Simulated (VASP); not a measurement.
# Which magnetic order does DyB2C2 take?, part 3 of 4

Is DyB2C2 a ferromagnet or an antiferromagnet at this level? The start is a cell from a database of measured crystal structures.

VASP 6.6.1, plane waves and PAW; the level of theory is named at each step.

Still holding for the runs below: The magnetic state follows from one typed start and may not be the lowest. DFT+U on an f shell has many metastable occupations, and no search among them was made.

So far. Step 2 (Magnetic order, 10 atoms, start order ferro): The largest moment at the end is 4.93 μB, and the cell's total moment is 10.08 μB.

## Step 3: Magnetic order, 10 atoms, start order antiferro

This step: PBE, DFT+U (Dy f 6 eV), spin-polarised, from moments of both signs; plane waves and PAW (Dy, B, C) (VASP 6.6.1).

Contents of INCAR:

```
SYSTEM = DyB2C2
PREC = Normal
ENCUT = 480
EDIFF = 1E-06
NELM = 150
ISMEAR = -1
SIGMA = 0.15
LREAL = .FALSE.
ALGO = Normal
GGA = PE
NBANDS = 46
ISPIN = 2
MAGMOM = 5 -5 0 0 0 0 0 0 0 0
LDAU = .TRUE.
LDAUTYPE = 2
LDAUL = 3 -1 -1
LDAUU = 6 0 0
LDAUJ = 0 0 0
LDAUPRINT = 1
LASPH = .TRUE.
LMAXMIX = 6
AMIX = 0.2
BMIX = 1E-04
AMIX_MAG = 0.8
BMIX_MAG = 1E-04
LORBIT = 11
LWAVE = .FALSE.
LCHARG = .TRUE.
KPAR = 4
```

Contents of POSCAR:

```
DyB2C2
1.0
    5.3420000000      0.0000000000      0.0000000000
    0.0000000000      5.3420000000      0.0000000000
    0.0000000000      0.0000000000      3.5420000000
Dy B C
2 4 4
Direct
    0.0000000000      0.0000000000      0.0000000000
    0.5000000000      0.5000000000      0.0000000000
    0.3640000000      0.8640000000      0.5000000000
    0.1360000000      0.3640000000      0.5000000000
    0.6360000000      0.1360000000      0.5000000000
    0.8640000000      0.6360000000      0.5000000000
    0.1630000000      0.6630000000      0.5000000000
    0.3370000000      0.1630000000      0.5000000000
    0.8370000000      0.3370000000      0.5000000000
    0.6630000000      0.8370000000      0.5000000000
```

Contents of KPOINTS:

```
Automatic mesh
0
Gamma
6 6 10
0 0 0
```

PAW data sets: Dy, B and C (PBE family, release 64).

Started as:

```bash
$ mpirun -np 4 vasp_std
```

Output:

```text
[... set-up lines as in an earlier step ...]
 entering main loop
       N       E                     dE             d eps       ncg     rms          rms(c)
DAV:   1     0.519097299105E+03    0.51910E+03   -0.23645E+04 17516   0.702E+03
DAV:   2     0.518045272845E+02   -0.46729E+03   -0.41813E+03 17492   0.856E+02
DAV:   3    -0.683498868231E+02   -0.12015E+03   -0.11345E+03 17464   0.257E+02
DAV:   4    -0.822602871367E+02   -0.13910E+02   -0.13460E+02 19938   0.749E+01
[...]
DAV:   8    -0.848682704569E+02    0.14629E+01   -0.33629E+00 19746   0.180E+01    0.237E+02
DAV:   9    -0.841422811424E+02    0.72599E+00   -0.59725E-01 21978   0.974E+00    0.245E+02
DAV:  10    -0.796184438048E+02    0.45238E+01   -0.12272E+02 15364   0.290E+02    0.111E+02
[... 130 further cycles ...]
DAV: 141    -0.791837671783E+02   -0.90457E-03   -0.60727E-03 19972   0.287E+00    0.143E+00
DAV: 142    -0.791838714462E+02   -0.10427E-03   -0.40164E-04 17868   0.115E-01    0.142E+00
DAV: 143    -0.791838289356E+02    0.42511E-04   -0.70479E-05 18248   0.164E-01    0.139E+00
DAV: 144    -0.791838764334E+02   -0.47498E-04   -0.30465E-05 15814   0.206E-01    0.136E+00
[...]
DAV: 148    -0.791818745642E+02   -0.71209E-04   -0.24726E-04 20132   0.980E-02    0.104E+00
DAV: 149    -0.791818211229E+02    0.53441E-04   -0.35932E-04 20094   0.530E-01    0.961E-01
DAV: 150    -0.791820827940E+02   -0.26167E-03   -0.46636E-04 20578   0.362E-01
 -----------------------------------------------------------------------------
|                                                                             |
|           W    W    AA    RRRRR   N    N  II  N    N   GGGG   !!!           |
|           W    W   A  A   R    R  NN   N  II  NN   N  G    G  !!!           |
|           W    W  A    A  R    R  N N  N  II  N N  N  G       !!!           |
|           W WW W  AAAAAA  RRRRR   N  N N  II  N  N N  G  GGG   !            |
|           WW  WW  A    A  R   R   N   NN  II  N   NN  G    G                |
|           W    W  A    A  R    R  N    N  II  N    N   GGGG   !!!           |
|                                                                             |
|     The electronic self-consistency was not achieved in the given           |
|     number of steps (NELM). The forces and other quantities evaluated       |
|     might not be reliable so examine the results carefully. If you find     |
|     spurious results, we suggest increasing NELM, if you were close to      |
|     convergence or switching to a different ALGO or adjusting the           |
|     density mixing parameters otherwise.                                    |
|                                                                             |
 -----------------------------------------------------------------------------

   1 F= -.79182083E+02 E0= -.78852834E+02  d E =-.658497E+00  mag=     0.0000
```

The job ended after 8.5 min (4 MPI ranks of Intel Xeon 6975P-C (Granite Rapids), shared host; peak memory 1.8 GiB).

Parts of OUTCAR (step 3):

```text
atom =   1  type =  1  l = 3

 onsite density matrix

spin component  1
[... 23 lines left out ...]
  o =  0.0181  v =  0.0000  0.0000  0.0000  0.0000  0.0000  0.0000  0.0000  0.0000 -0.6937 -0.0000 -0.0000  0.0000 -0.7202 -0.0000      0.0000  0.0000  0.0000  0.0000  0.0000  0.0000  0.0000  0.0000  0.0000  0.0000  0.0000  0.0000  0.0000  0.0000
  o =  0.3885  v =  0.0000  0.0000  0.0000  0.0000  0.0000  0.0000  0.0000  0.0000 -0.0000 -0.0000  1.0000 -0.0000 -0.0000  0.0000      0.0000  0.0000  0.0000  0.0000  0.0000  0.0000  0.0000  0.0000  0.0000  0.0000  0.0000  0.0000  0.0000  0.0000
  o =  0.3998  v =  0.0000  0.0000  0.0000  0.0000  0.0000  0.0000  0.0000  0.1190  0.0000 -0.5999 -0.0000 -0.1406  0.0000  0.7786      0.0000  0.0000  0.0000  0.0000  0.0000  0.0000  0.0000  0.0000  0.0000  0.0000  0.0000  0.0000  0.0000  0.0000
  o =  0.3998  v =  0.0000  0.0000  0.0000  0.0000  0.0000  0.0000  0.0000  0.7786  0.0000  0.1406  0.0000 -0.5999  0.0000 -0.1190      0.0000  0.0000  0.0000  0.0000  0.0000  0.0000  0.0000  0.0000  0.0000  0.0000  0.0000  0.0000  0.0000  0.0000
  o =  0.9909  v =  0.0000  0.0000  0.0000  0.0000  0.0000  0.0000  0.0000  0.0000  0.7202  0.0000  0.0000 -0.0000 -0.6937  0.0000      0.0000  0.0000  0.0000  0.0000  0.0000  0.0000  0.0000  0.0000  0.0000  0.0000  0.0000  0.0000  0.0000  0.0000
[...]
spin component 1
 k-point     1 :       0.0000    0.0000    0.0000
  band No.  band energies     occupation
    ...
     29       3.5440      1.00000
     30       4.1555      1.00000
     31       4.1555      1.00000
     32       4.3356      0.99999
     33       5.3701      0.98987
     34       6.1108      0.41193
     35       6.1108      0.41193
     36       6.2882      0.17674
     37       7.3751      0.00015
     38       7.8374      0.00001
    ...

 k-point     2 :       0.1667    0.0000    0.0000
  band No.  band energies     occupation
    ...
     29       3.1439      1.00000
     30       3.8287      1.00000
     31       3.8658      1.00000
     32       4.8072      0.99976
     33       5.4858      0.97833
     34       6.1072      0.41768
     35       6.1252      0.38884
     36       6.2772      0.18757
     37       6.9220      0.00313
     38       7.7012      0.00002
    ...

  Total        1.6205596      1.6205596      2.7911170      0.0000000      0.0000000      0.0000000
  in kB       25.6873479     25.6873479     44.2417504      0.0000000      0.0000000      0.0000000
  external PRESSURE =      31.8721487 kB  Pullay stress =       0.0000000 kB

 POSITION                                       TOTAL-FORCE (eV/Angst)
 -----------------------------------------------------------------------------------
      0.00000      0.00000      0.00000         0.000000      0.000000      0.000000
      2.67100      2.67100      0.00000         0.000000      0.000000      0.000000
      1.94449      4.61549      1.77100         0.000596      0.000596      0.000000
      0.72651      1.94449      1.77100        -0.000596      0.000596      0.000000
      3.39751      0.72651      1.77100        -0.000596     -0.000596      0.000000
      4.61549      3.39751      1.77100         0.000596     -0.000596     -0.000000
      0.87075      3.54175      1.77100        -0.203313     -0.203313     -0.000000
      1.80025      0.87075      1.77100         0.203313     -0.203313      0.000000
      4.47125      1.80025      1.77100         0.203313      0.203313      0.000000
      3.54175      4.47125      1.77100        -0.203313      0.203313     -0.000000
 -----------------------------------------------------------------------------------
    total drift:                                0.000000      0.000000     -0.000000

  FREE ENERGIE OF THE ION-ELECTRON SYSTEM (eV)
  ---------------------------------------------------
  free  energy   TOTEN  =       -79.1820827940 eV

  energy  without entropy=      -78.5235858397  energy(sigma->0) =      -78.85283432

 magnetization (x)
# of ion       s       p       d       f       tot
--------------------------------------------------
    1        0.003  -0.058   0.044   4.779   4.768
    2       -0.003   0.058  -0.044  -4.779  -4.768
    3        0.000   0.000   0.000   0.000   0.000
    4        0.000   0.000   0.000   0.000   0.000
    5        0.000   0.000   0.000   0.000   0.000
    6        0.000   0.000   0.000   0.000   0.000
    7        0.000   0.000   0.000   0.000   0.000
    8        0.000   0.000   0.000   0.000   0.000
    9        0.000   0.000   0.000   0.000   0.000
   10        0.000   0.000   0.000   0.000   0.000
--------------------------------------------------
tot          0.000   0.000   0.000   0.000   0.000

[... 9 parts as in an earlier step ...]

[... 11 further parts left out ...]
[key lines of the parts left out:]
E-fermi :   6.0574
```

The electronic loop did not meet EDIFF within NELM cycles, so this run is left out of the comparison.

## Step 4: Magnetic order, 20 atoms, start order antiferro q=(0,0,1/2)

System of this step: DyB2C2. It takes space group P4/mbm (No. 127, tetragonal). Conventional cell: a = 5.342 Å, b = 5.342 Å, c = 3.542 Å, α = 90.00°, β = 90.00°, γ = 90.00°. Dy has 8 C at 2.67 Å and 8 B at 2.73 Å nearest. Nearest to B lie 3 C at 1.52 to 1.60 Å and 1 B at 2.05 Å and 4 Dy at 2.73 Å. Nearest to C lie 3 B at 1.52 to 1.60 Å and 1 C at 2.46 Å and 4 Dy at 2.67 Å. Farther neighbours are not listed.

Changes to INCAR since step 3:

```diff
@@ -7,8 +7,8 @@
 SIGMA = 0.15
-LREAL = .FALSE.
+LREAL = Auto
 ALGO = Normal
 GGA = PE
-NBANDS = 46
+NBANDS = 92
 ISPIN = 2
-MAGMOM = 5 -5 0 0 0 0 0 0 0 0
+MAGMOM = 5 -5 -5 5 0 0 0 0 0 0 0 0 0 0 0 0 0 0 0 0
 LDAU = .TRUE.
@@ -27,3 +27,3 @@
 LWAVE = .FALSE.
-LCHARG = .TRUE.
+LCHARG = .FALSE.
 KPAR = 4
```

Contents of POSCAR:

```
DyB2C2
1.0
    5.3420000000      0.0000000000      0.0000000000
    0.0000000000      5.3420000000      0.0000000000
    0.0000000000      0.0000000000      7.0840000000
Dy B C
4 8 8
Direct
    0.0000000000      0.0000000000      0.0000000000
    0.0000000000      0.0000000000      0.5000000000
    0.5000000000      0.5000000000      0.0000000000
    0.5000000000      0.5000000000      0.5000000000
    0.3640000000      0.8640000000      0.2500000000
    0.3640000000      0.8640000000      0.7500000000
    0.1360000000      0.3640000000      0.2500000000
    0.1360000000      0.3640000000      0.7500000000
    0.6360000000      0.1360000000      0.2500000000
    0.6360000000      0.1360000000      0.7500000000
    0.8640000000      0.6360000000      0.2500000000
    0.8640000000      0.6360000000      0.7500000000
    0.1630000000      0.6630000000      0.2500000000
    0.1630000000      0.6630000000      0.7500000000
    0.3370000000      0.1630000000      0.2500000000
    0.3370000000      0.1630000000      0.7500000000
    0.8370000000      0.3370000000      0.2500000000
    0.8370000000      0.3370000000      0.7500000000
    0.6630000000      0.8370000000      0.2500000000
    0.6630000000      0.8370000000      0.7500000000
```

Contents of KPOINTS:

```
Automatic mesh
0
Gamma
6 6 5
0 0 0
```

Started as:

```bash
$ mpirun -np 4 vasp_std
```

Output:

```text
[banner, memory and clock lines left out]
running    4 mpi-ranks, on    1 nodes
[...]
LDA part: xc-table for (Slater+PW92), standard interpolation
 POSCAR, INCAR and KPOINTS ok, starting setup
[...]
entering main loop
       N       E                     dE             d eps       ncg     rms          rms(c)
DAV:   1     0.190747679056E+04    0.19075E+04   -0.33101E+04 18004   0.694E+03
DAV:   2     0.527431923822E+03   -0.13800E+04   -0.12239E+04 18532   0.158E+03
DAV:   3     0.196743006006E+01   -0.52546E+03   -0.44055E+03 15356   0.415E+02
DAV:   4    -0.140102298345E+03   -0.14207E+03   -0.13185E+03 17132   0.192E+02
[...]
DAV:   8    -0.174253502122E+03    0.23945E+02   -0.23057E+01 21096   0.836E+01    0.483E+02
DAV:   9    -0.183841389567E+03   -0.95879E+01   -0.31984E+02 15448   0.599E+02    0.397E+02
DAV:  10    -0.149003836581E+03    0.34838E+02   -0.66292E+01 15816   0.292E+02    0.271E+02
[... 106 further cycles ...]
DAV: 117    -0.165153170853E+03    0.14410E-02   -0.48588E-03 21280   0.706E-01    0.327E+00
DAV: 118    -0.165153266340E+03   -0.95487E-04   -0.81030E-04 22032   0.669E-01    0.292E+00
DAV: 119    -0.165153957082E+03   -0.69074E-03   -0.47541E-04 21804   0.979E-01    0.250E+00
DAV: 120    -0.165154104508E+03   -0.14743E-03   -0.38137E-04 21608   0.664E-01    0.113E+00
[...]
DAV: 124    -0.165154075646E+03   -0.44270E-05   -0.75724E-05 19512   0.805E-02    0.126E-01
DAV: 125    -0.165154077493E+03   -0.18476E-05   -0.18987E-05 19920   0.466E-02    0.181E-01
DAV: 126    -0.165154076671E+03    0.82182E-06   -0.37853E-06 11852   0.149E-01
   1 F= -.16515408E+03 E0= -.16502845E+03  d E =-.251256E+00  mag=    -0.0000
```

The job ended after 17 min (4 MPI ranks; peak memory 2.7 GiB; 64 min of CPU time).

From OUTCAR (step 4):

```text
  Total        2.1529990      2.1529990      3.1691264      0.0000000      0.0000000      0.0000000
  in kB       17.0634991     17.0634991     25.1167721      0.0000000      0.0000000      0.0000000
  external PRESSURE =      19.7479234 kB  Pullay stress =       0.0000000 kB

 POSITION                                       TOTAL-FORCE (eV/Angst)
 -----------------------------------------------------------------------------------
      0.00000      0.00000      0.00000        -0.000000      0.000000      0.000000
      0.00000      0.00000      3.54200        -0.000000      0.000000      0.000000
      2.67100      2.67100      0.00000        -0.000000      0.000000      0.000000
      2.67100      2.67100      3.54200        -0.000000      0.000000      0.000000
      1.94449      4.61549      1.77100         0.049109      0.049109      0.000000
      1.94449      4.61549      5.31300         0.049109      0.049109      0.000000
      0.72651      1.94449      1.77100        -0.049109      0.049109     -0.000000
      0.72651      1.94449      5.31300        -0.049109      0.049109     -0.000000
      3.39751      0.72651      1.77100        -0.049109     -0.049109      0.000000
      3.39751      0.72651      5.31300        -0.049109     -0.049109     -0.000000
      4.61549      3.39751      1.77100         0.049109     -0.049109      0.000000
      4.61549      3.39751      5.31300         0.049109     -0.049109     -0.000000
      0.87075      3.54175      1.77100        -0.192790     -0.192790     -0.000000
      0.87075      3.54175      5.31300        -0.192790     -0.192790     -0.000000
[...]
-----------------------------------------------------------------------------------
    total drift:                                0.000000      0.000000      0.000000

  FREE ENERGIE OF THE ION-ELECTRON SYSTEM (eV)
  ---------------------------------------------------
  free  energy   TOTEN  =      -165.1540766712 eV

  energy  without entropy=     -164.9028202364  energy(sigma->0) =     -165.02844845

 magnetization (x)
# of ion       s       p       d       f       tot
--------------------------------------------------
    1        0.004  -0.058   0.052   4.943   4.941
    2       -0.004   0.058  -0.052  -4.943  -4.941
    3       -0.004   0.058  -0.052  -4.943  -4.941
    4        0.004  -0.058   0.052   4.943   4.941
    5        0.000   0.000   0.000   0.000   0.000
    6        0.000   0.000   0.000   0.000   0.000
    7        0.000   0.000   0.000   0.000   0.000
    8        0.000   0.000   0.000   0.000   0.000
    9        0.000   0.000   0.000   0.000   0.000
   10        0.000   0.000   0.000   0.000   0.000
   11        0.000   0.000   0.000   0.000   0.000
   12        0.000   0.000   0.000   0.000   0.000
   13        0.000   0.000   0.000   0.000   0.000
[...]
--------------------------------------------------
tot          0.000   0.000   0.000   0.000   0.000

[... 3 further parts left out ...]
[key lines of the parts left out:]
E-fermi :   6.2839
```

The largest moment at the end is 4.94 μB, and the cell's total moment is 0.00 μB.

## Step 5: Magnetic order, 20 atoms, start order antiferro q=(1/2,1/2,1/2)

Changes to INCAR since step 4:

```diff
@@ -12,3 +12,3 @@
 ISPIN = 2
-MAGMOM = 5 -5 -5 5 0 0 0 0 0 0 0 0 0 0 0 0 0 0 0 0
+MAGMOM = 5 -5 5 -5 0 0 0 0 0 0 0 0 0 0 0 0 0 0 0 0
 LDAU = .TRUE.
```

Contents of POSCAR:

```
DyB2C2
1.0
   10.6840000000      0.0000000000      0.0000000000
    5.3420000000      5.3420000000      0.0000000000
    5.3420000000      0.0000000000      3.5420000000
Dy B C
4 8 8
Direct
    0.0000000000      0.0000000000      0.0000000000
    0.5000000000      0.0000000000      0.0000000000
    0.0000000000      0.5000000000      0.0000000000
    0.5000000000      0.5000000000      0.0000000000
    0.5000000000      0.8640000000      0.5000000000
    0.0000000000      0.8640000000      0.5000000000
    0.6360000000      0.3640000000      0.5000000000
    0.1360000000      0.3640000000      0.5000000000
    0.0000000000      0.1360000000      0.5000000000
    0.5000000000      0.1360000000      0.5000000000
    0.8640000000      0.6360000000      0.5000000000
    0.3640000000      0.6360000000      0.5000000000
    0.5000000000      0.6630000000      0.5000000000
    0.0000000000      0.6630000000      0.5000000000
    0.8370000000      0.1630000000      0.5000000000
    0.3370000000      0.1630000000      0.5000000000
    0.0000000000      0.3370000000      0.5000000000
    0.5000000000      0.3370000000      0.5000000000
    0.6630000000      0.8370000000      0.5000000000
    0.1630000000      0.8370000000      0.5000000000
```

Contents of KPOINTS:

```
Automatic mesh
0
Gamma
7 7 14
0 0 0
```

Started as:

```bash
$ mpirun -np 4 vasp_std
```

Output:

```text
[... set-up lines as in an earlier step ...]
 entering main loop
       N       E                     dE             d eps       ncg     rms          rms(c)
DAV:   1     0.190325783823E+04    0.19033E+04   -0.33079E+04 76680   0.696E+03
DAV:   2     0.526980050532E+03   -0.13763E+04   -0.12214E+04 78924   0.158E+03
DAV:   3     0.184862011491E+01   -0.52513E+03   -0.43974E+03 65856   0.415E+02
DAV:   4    -0.139904406018E+03   -0.14175E+03   -0.13137E+03 72976   0.192E+02
[...]
DAV:  19    -0.164518775995E+03   -0.31058E+01   -0.41776E+00 88792   0.775E+01    0.578E+01
DAV:  20    -0.166566408101E+03   -0.20476E+01   -0.47962E+00 93808   0.237E+01    0.681E+01
DAV:  21    -0.166697853821E+03   -0.13145E+00   -0.12176E+00 91944   0.500E+00    0.693E+01
 hard stop encountered!  aborting job ...
 [... a notice as in an earlier step ...]

 soft stop encountered!  aborting job ...
```

The job ended after 26 min (4 MPI ranks).

The run was stopped at its time limit, and its numbers are not used.

## Mending the failed run

The single point in step 3 didn't reach self-consistency in the 150 steps that NELM allowed. Late in its longest cycle it stood at:

```text
DAV: 148    -0.791818745642E+02   -0.71209E-04   -0.24726E-04 20132   0.980E-02    0.104E+00
DAV: 149    -0.791818211229E+02    0.53441E-04   -0.35932E-04 20094   0.530E-01    0.961E-01
DAV: 150    -0.791820827940E+02   -0.26167E-03   -0.46636E-04 20578   0.362E-01
```

VASP says so:

```text
 -----------------------------------------------------------------------------
|                                                                             |
|           W    W    AA    RRRRR   N    N  II  N    N   GGGG   !!!           |
|           W    W   A  A   R    R  NN   N  II  NN   N  G    G  !!!           |
|           W    W  A    A  R    R  N N  N  II  N N  N  G       !!!           |
|           W WW W  AAAAAA  RRRRR   N  N N  II  N  N N  G  GGG   !            |
|           WW  WW  A    A  R   R   N   NN  II  N   NN  G    G                |
|           W    W  A    A  R    R  N    N  II  N    N   GGGG   !!!           |
|                                                                             |
|     The electronic self-consistency was not achieved in the given           |
|     number of steps (NELM). The forces and other quantities evaluated       |
|     might not be reliable so examine the results carefully. If you find     |
|     spurious results, we suggest increasing NELM, if you were close to      |
|     convergence or switching to a different ALGO or adjusting the           |
|     density mixing parameters otherwise.                                    |
|                                                                             |
 -----------------------------------------------------------------------------
```

The new tries, beside the failed run:

| run | outcome | wall time |
| --- | --- | --- |
| first run | not converged after 150 cycles | 8.5 min |
| the same settings | not converged after 150 cycles | 8.9 min |
| more electronic steps | converged after 270 cycles | 19 min |

The first run was on 4 MPI ranks of Intel Xeon 6975P-C (Granite Rapids), shared host. The new runs used another build of VASP 6.6.1, on 8 MPI ranks of AMD EPYC (Zen 3) in a virtual machine, shared host. The input that worked differs from the first in these lines:

```diff
-NELM = 150
+NELM = 400
-KPAR = 4
+KPAR = 8
```

KPAR shares the k points among the ranks. Started by `mpirun -np 8 vasp_std`, it ends with:

```text
DAV: 268    -0.822178401785E+02    0.12929E-03   -0.41011E-05 17580   0.811E-01    0.580E-02
DAV: 269    -0.822178321087E+02    0.80698E-05   -0.16086E-06  8212   0.716E-02    0.575E-02
DAV: 270    -0.822178319701E+02    0.13856E-06   -0.23603E-06 11644   0.123E-02
   1 F= -.82217832E+02 E0= -.82146068E+02  d E =-.143529E+00  mag=    -0.0000
```

Among its results: energy -82.1461 eV; no gap; pressure 2.06 GPa. It met EDIFF with the density's residual, rms(c), still at 0.0057, so the density is only roughly settled. The atoms that started with a large moment end with +4.95 and -4.95 μB. A cycle that is hard to converge can have several self-consistent states close together, and this doesn't show that it found the lowest.

(Part 3 of 4 ends here.)

[Lines on the potential files, build, host, timing and source positions are cut from VASP's logs without a mark.]

[Logs are printed without paths, hosts, clocks, repeated set-up lines and the standing remarks that a program may print on its own settings, such as how far it seeks lower states.]

[Hosts, paths, dates, database ids (printed as entryN), source tags and the programs' standing remarks are cut or masked in the printed files.]

[Runs that stopped without an error message from VASP are left out.]

[In band tables of VASP the shares of atoms and orbitals are scaled to a sum of 1 inside the atoms' spheres.]
